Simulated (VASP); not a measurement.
# LiV (P6_3mc) in VASP: relaxation of cell and atoms with PBE

Aim: the relaxation of cell and atoms of LiV with PBE.

All numbers are computed with VASP 6.6.1; they aren't measurements. Logs are shortened: lines on timing, memory, paths and dates and some standing lists are left out, and cuts for length are marked.

## 1. The cell of the first run

The structure is hexagonal, space group P6_3mc (No. 186). Conventional cell: a = 3.411 Å, b = 3.411 Å, c = 5.462 Å, α = 90.00°, β = 90.00°, γ = 120.00°. Li (site symmetry 3m) has 4 V at 2.07 to 2.09 Å within 2.7 Å. V (site symmetry 3m) has 4 Li at 2.07 to 2.09 Å within 2.7 Å.

## 2. Relaxation of cell and atoms, PBE, collinear spin, ferromagnetic start

File INCAR:

```
SYSTEM = LiV
ALGO     = Normal         ! electronic algorithm
EDIFF    = 1E-7           ! SCF threshold, eV
EDIFFG   = -0.04          ! ionic threshold
ENCUT    = 600            ! plane-wave cutoff, eV
GGA      = PE             ! functional
IBRION   = 2              ! ionic algorithm
ISIF     = 3              ! what is computed and relaxed
ISMEAR   = 0              ! smearing method
ISPIN    = 2              ! spin polarisation
LASPH    = .True.         ! aspherical terms in the spheres
LCHARG   = .False.        ! write CHGCAR
LMAXMIX  = 4              ! l up to which the mixer works
LORBIT   = 11             ! projections on sites
LREAL    = .False.        ! projectors in reciprocal space
LWAVE    = .False.        ! write WAVECAR
MAGMOM   = 0.17 0.17 1.87 1.87 ! initial moments
NELM     = 150            ! most SCF steps
NSW      = 90             ! ionic steps
PREC     = Accurate       ! precision mode
SIGMA    = 0.1            ! smearing width, eV
```

File KPOINTS:

```
k-points
0
Gamma
  6 6 4
  0 0 0
```

File POSCAR:

```
LiV
1.0
    3.4108439597      0.0000000000      0.0000000000
   -1.7054219798      2.9538775174      0.0000000000
    0.0000000000      0.0000000000      5.4623489776
Li V
2 2
Direct
    0.3333333333      0.6666666667      0.0000000000
    0.6666666667      0.3333333333      0.5000000000
    0.3333333333      0.6666666667      0.3821000000
    0.6666666667      0.3333333333      0.8821000000
```

Potentials or basis: VASP PAW PBE potentials, release 64 (Li_sv, V_sv).

Started as:

```
> cat potpaw_PBE.64/Li_sv/POTCAR potpaw_PBE.64/V_sv/POTCAR > POTCAR
> mpirun -np 1 vasp_std > vasp.out
```

OUTCAR:

```text
SYSTEM = LiV
   EDIFF = 1E-7
   EDIFFG = -0.04
   ENCUT = 600
   GGA = PE
   IBRION = 2
   ISIF = 3
   ISMEAR = 0
   ISPIN = 2
   LASPH = .True.
   LORBIT = 11
   LREAL = .False.
   NELM = 150
   NSW = 90
   PREC = Accurate

 ion  position               nearest neighbor table
   1  0.333  0.667  0.000-   4 2.07   4 2.07   4 2.07   3 2.09
   2  0.667  0.333  0.500-   3 2.07   3 2.07   3 2.07   4 2.09
   3  0.333  0.667  0.382-   2 2.07   2 2.07   2 2.07   1 2.09
   4  0.667  0.333  0.882-   1 2.07   1 2.07   1 2.07   2 2.09

  LATTYP: Found a hexagonal cell.
 ALAT       =     3.4108439597
 C/A-ratio  =     1.6014655147

  Lattice vectors:

 A1 = (   3.4108439597,   0.0000000000,   0.0000000000)
 A2 = (  -1.7054219798,   2.9538775174,   0.0000000000)
 A3 = (   0.0000000000,   0.0000000000,   5.4623489776)

Analysis of symmetry for initial positions (statically):
=====================================================================
 Subroutine PRICEL returns:
 Original cell was already a primitive cell.

 Routine SETGRP: Setting up the symmetry group for a
 hexagonal supercell.

 Subroutine GETGRP returns: Found 12 space group operations
 (whereof  6 operations were pure point group operations)
 out of a pool of 24 trial point group operations.

The static configuration has the point symmetry C_3v.
 The point group associated with its full space group is C_6v.

Analysis of symmetry for dynamics (positions and initial velocities):
=====================================================================
 Subroutine PRICEL returns:
 Original cell was already a primitive cell.

 Routine SETGRP: Setting up the symmetry group for a
 hexagonal supercell.

 Subroutine GETGRP returns: Found 12 space group operations
 (whereof  6 operations were pure point group operations)
 out of a pool of 24 trial point group operations.

The dynamic configuration has the point symmetry C_3v.
 The point group associated with its full space group is C_6v.

Analysis of structural, dynamic, and magnetic symmetry:
=====================================================================
 Subroutine PRICEL returns:
 Original cell was already a primitive cell.

 Routine SETGRP: Setting up the symmetry group for a
 hexagonal supercell.

[... 105 lines left out ...]
   EDIFF  = 0.1E-06   stopping-criterion for ELM
   LREAL  =      F    real-space projection
   EDIFFG = -.4E-01   stopping-criterion for IOM
   NSW    =     90    number of steps for IOM
   IBRION =      2    ionic relax: 0-MD 1-quasi-New 2-CG
   NFREE  =      1    steps in history (QN), initial steepest desc. (CG)
   ISIF   =      3    stress and relaxation
   ISYM   =      2    0-nonsym 1-usesym 2-fastsym
   POTIM  = 0.5000    time-step for ionic-motion
   TEBEG  =    0.0;   TEEND  =   0.0 temperature during run
   PSTRESS=    0.0 pullay stress
   NELECT =      32.0000    total number of electrons
   NUPDOWN=      -1.0000    fix difference up-down
   EMIN   =  10.00;   EMAX   =-10.00  energy-range for DOS
   EFERMI =   0.00;   METHOD = LEGACY
   ISMEAR =     0;   SIGMA  =   0.10  broadening in eV -4-tet -1-fermi 0-gaus
   EFERMI_NEDOS =   21; number of points for ismear=-14 and -15
   IALGO  =     38    algorithm
   IMIX   =      4    mixing-type and parameters
     AMIX     =   0.40;   BMIX     =  1.00
     AMIX_MAG =   1.60;   BMIX_MAG =  1.00
  volume/ion in A,a.u.               =      13.76        92.85
  Fermi-wavevector in a.u.,A,eV,Ry     =   1.366407  2.582136 25.403021  1.867069
  Thomas-Fermi vector in A             =   2.492551
   LORBIT       =     11    0 simple, 1 ext, 2 COOP (PROOUT), +10 PAW based schemes
   GGA     = PE    functional components
   LHFCALC =     F    Hartree Fock is set to
   AEXX    =    0.0000 exact exchange contribution
   IVDW    =     0    specifies the selected vdW correction
   LEPSILON=     F    determine dielectric tensor
   LRPA    =     F    only Hartree local field effects (RPA)
 conjugate gradient relaxation of ions
 spin polarized calculation
 Gauss-broadening in eV      SIGMA  =   0.10
  energy-cutoff  :      600.00
  volume of cell :       55.03
 maximum number of plane-waves:      1862
 NGX is ok and might be reduce to    28
   NGX = 13   NGY = 13   NGZ = 21

--------------------------------------- Ionic step        1  -------------------------------------------

 number of electron      32.0000001 magnetization       5.1724775

 Free energy of the ion-electron system (eV)
  ---------------------------------------------------
  ext. energy  EPLUGINS =         0.00000000
  ---------------------------------------------------
  free energy    TOTEN  =       -12.27552721 eV

  energy without entropy =      -12.24731156  energy(sigma->0) =      -12.26141939

 E-fermi :   5.7035     XC(G=0): -10.4309

 val. band max:        5.6970416667   @ k =   0.1667   0.0000   0.2500
 cond. band min:       5.7235625320   @ k =   0.3333   0.3333   0.2500
 fundamental gap:      0.0265208653
 Fermi energy:         5.7035243902
[... 2222 lines left out ...]
  FREE ENERGIE OF THE ION-ELECTRON SYSTEM (eV)
  ---------------------------------------------------
  free  energy   TOTEN  =       -13.8156702889 eV

  energy  without entropy=      -13.7835528501  energy(sigma->0) =      -13.79961157

[... ionic steps 4 to 21 ...]

--------------------------------------- Ionic step       22  -------------------------------------------

 number of electron      32.0000002 magnetization       8.0541365

------------------------ aborting loop because EDIFF is reached ----------------------------------------
[... 71 lines left out ...]
--------------------------------------- Ionic step       24  -------------------------------------------

 number of electron      32.0000015 magnetization       8.0634160

 Free energy of the ion-electron system (eV)
  ---------------------------------------------------
  ext. energy  EPLUGINS =         0.00000000
  ---------------------------------------------------
  free energy    TOTEN  =       -15.02651304 eV

  energy without entropy =      -15.01232427  energy(sigma->0) =      -15.01941865

 E-fermi :   2.9853     XC(G=0):  -8.6817

 val. band max:        2.9675573304   @ k =   0.5000   0.0000   0.2500
 cond. band min:       3.0151943365   @ k =   0.1667   0.0000   0.5000
 fundamental gap:      0.0476370061
 Fermi energy:         2.9853200542
[... 1084 lines left out ...]
  FREE ENERGIE OF THE ION-ELECTRON SYSTEM (eV)
  ---------------------------------------------------
  free  energy   TOTEN  =       -15.0265130372 eV

  energy  without entropy=      -15.0123242680  energy(sigma->0) =      -15.01941865

 reached required accuracy - stopping structural energy minimisation

 total charge

# of ion       s       p       d       tot
------------------------------------------
    1        2.044   0.094   0.000   2.138
    2        2.044   0.094   0.000   2.138
    3        2.268   6.041   3.062  11.372
    4        2.268   6.041   3.062  11.372
--------------------------------------------------
tot          8.625  12.271   6.125  27.021

 magnetization (x)

# of ion       s       p       d       tot
------------------------------------------
    1        0.023   0.047   0.000   0.070
    2        0.023   0.047   0.000   0.070
    3        0.030   0.053   2.910   2.994
    4        0.030   0.053   2.910   2.994
--------------------------------------------------
tot          0.106   0.202   5.821   6.128
```

OSZICAR:

```text
N       E                     dE             d eps       ncg     rms          rms(c)
DAV:   1     0.442367696973E+03    0.44237E+03   -0.20191E+04  1848   0.179E+03
DAV:   2     0.971325288470E+01   -0.43265E+03   -0.42483E+03  1890   0.565E+02
DAV:   3    -0.114952632823E+02   -0.21209E+02   -0.20151E+02  3310   0.115E+02
[... 367 lines left out ...]
DAV:   4    -0.150269289070E+02    0.24580E-02   -0.16477E-02  2354   0.860E-01    0.285E-01
DAV:   5    -0.150264675188E+02    0.46139E-03   -0.45236E-03  2322   0.542E-01    0.665E-02
DAV:   6    -0.150265104536E+02   -0.42935E-04   -0.37275E-04  2416   0.160E-01    0.342E-02
DAV:   7    -0.150265149195E+02   -0.44659E-05   -0.63946E-05  2320   0.594E-02    0.149E-02
DAV:   8    -0.150265131300E+02    0.17894E-05   -0.68023E-06  2348   0.198E-02    0.470E-03
DAV:   9    -0.150265130372E+02    0.92823E-07   -0.79268E-07  1934   0.725E-03
  24 F= -.15026513E+02 E0= -.15019419E+02  d E =-.111172E-01  mag=     8.0634
```

Wall time 13 min (1 thread of AMD EPYC 9R45 (Zen 5), shared host); peak memory 0.22 GiB.

What came out:

| Item | Value |
| --- | --- |
| Free energy | -15.0265 eV |
| Relaxed volume | 20.84 Å³/atom |
| Relaxed cell | a = 4.315 Å, b = 4.315 Å, c = 5.170 Å, α = 90.00°, β = 90.00°, γ = 120.00° |
| Space group after relaxing (to 0.1 Å) | P6_3/mmc (No. 194) |
| Energy gained by relaxing | 687.7 meV/atom |
| Ionic steps | 24 |
| Pressure after relaxing | 0.2 GPa |
| Largest force after relaxing | 0.023 eV/Å |
| Net moment | 8.06 μB per cell |
| Site moments | Li +0.07; V +2.99 μB |
| Valence electrons inside the program's atomic spheres | Li 2.14; V 11.37 |

Forces on the atoms (eV/Å):
```
Li   0.000  0.000  0.023
Li   0.000  0.000  0.023
V    0.000  0.000 -0.023
V    0.000  0.000 -0.023
```

The path:
| step | energy change (eV) | largest force (eV/Å) | pressure (GPa) | volume (Å³) |
| --- | --- | --- | --- | --- |
| 1 | 0.0000 | 0.0937 | 18.09 | 55.03 |
| 2 | -1.1264 | 0.2815 | 8.87 | 68.35 |
| 3 | -1.5401 | 0.4256 | -2.45 | 99.24 |
| 4 | -1.6305 | 0.4116 | -0.27 | 89.56 |
| 5 | -1.6315 | 0.4085 | 0.04 | 88.51 |
| 6 | -1.6753 | 0.3514 | -0.20 | 89.17 |
| 7 | -1.8112 | 0.2509 | -0.94 | 91.12 |
| 8 | -2.1059 | 0.1697 | -2.38 | 94.98 |
| 9 | -2.1896 | 0.6307 | -3.92 | 102.47 |
| 10 | -2.2889 | 0.0376 | -3.32 | 98.01 |
| 11 | -2.3204 | 0.2422 | -3.84 | 100.54 |
| 12 | -2.3286 | 0.1036 | -3.67 | 99.51 |
| 13 | -2.3445 | 0.1330 | -3.68 | 99.44 |
| 14 | -2.3793 | 0.2365 | -3.68 | 99.22 |
| 15 | -2.3792 | 0.5316 | -3.52 | 98.71 |
| 16 | -2.3928 | 0.3474 | -3.63 | 99.01 |
| 17 | -2.4156 | 0.3430 | -3.53 | 98.35 |
| 18 | -2.4803 | 0.3272 | -3.21 | 96.38 |
| 19 | -2.5922 | 0.2841 | -2.44 | 92.52 |
| 20 | -2.7271 | 0.1396 | -0.37 | 85.09 |
| 21 | -2.7392 | 0.0344 | 0.90 | 81.74 |
| 22 | -2.7399 | 0.0586 | 0.62 | 82.42 |
| 23 | -2.7465 | 0.0454 | 0.45 | 82.79 |
| 24 | -2.7510 | 0.0225 | 0.21 | 83.37 |

Final structure:
```cif
data_structure
_symmetry_space_group_name_H-M 'P 1'
_symmetry_Int_Tables_number 1
_cell_length_a 4.3150
_cell_length_b 4.3150
_cell_length_c 5.1704
_cell_angle_alpha 90.000
_cell_angle_beta 90.000
_cell_angle_gamma 120.000
_cell_volume 83.37
loop_
_atom_site_label
_atom_site_type_symbol
_atom_site_fract_x
_atom_site_fract_y
_atom_site_fract_z
_atom_site_occupancy
Li1 Li 0.33333 0.66667 0.94049 1
Li2 Li 0.66667 0.33333 0.44049 1
V1 V 0.33333 0.66667 0.44161 1
V2 V 0.66667 0.33333 0.94161 1
```

Caveat: the cutoff is under 1.25 times the usual one of these potentials, so pressure, stress and relaxed cells hold a basis-set (Pulay) error; the volume moved by over 15 % at a fixed basis, so the end points are rough; the highest band isn't always empty, so the run may have too few bands.

A second look at the settings:

The output of the VASP run above holds a warning:

```
Your highest band is occupied at some k-points! Unless you are
performing a calculation for an insulator or semiconductor, without
unoccupied bands, you have included TOO FEW BANDS!! Please increase
the parameter NBANDS in file INCAR to ensure that the highest band
is unoccupied at all k-points. It is always recommended to include
a few unoccupied bands to accelerate the convergence of
molecular-dynamics runs (even for insulators or semiconductors),
since the presence of unoccupied bands improves wavefunction
prediction and helps to suppress 'band-crossings'.
```

With 22 bands the highest one wasn't always empty. A run without an empty band can't tell whether further states should be occupied, and if they should, its results are off.

The run was repeated with this line in the INCAR, and nothing else changed:

```
NBANDS = 31
```

The warning no longer appears.

|  | first run | second run |
| --- | --- | --- |
| energy per atom, σ → 0 (eV) | -3.7549 | -3.7549 |
| relaxed volume per atom (Å³) | 20.84 | 20.92 |
| relaxed length of the first cell vector (Å) | 4.315 | 4.321 |
| relaxed length of the third cell vector (Å) | 5.170 | 5.174 |
| size of the cell's net moment (μB) | 8.06 | 8.07 |

Here the values hardly move, which could only be known by checking.

Both runs used VASP 6.6.1, the later one in a build with local bug fixes. The second took 24 min on one core of an Intel Xeon Platinum 8259CL, on a shared host.
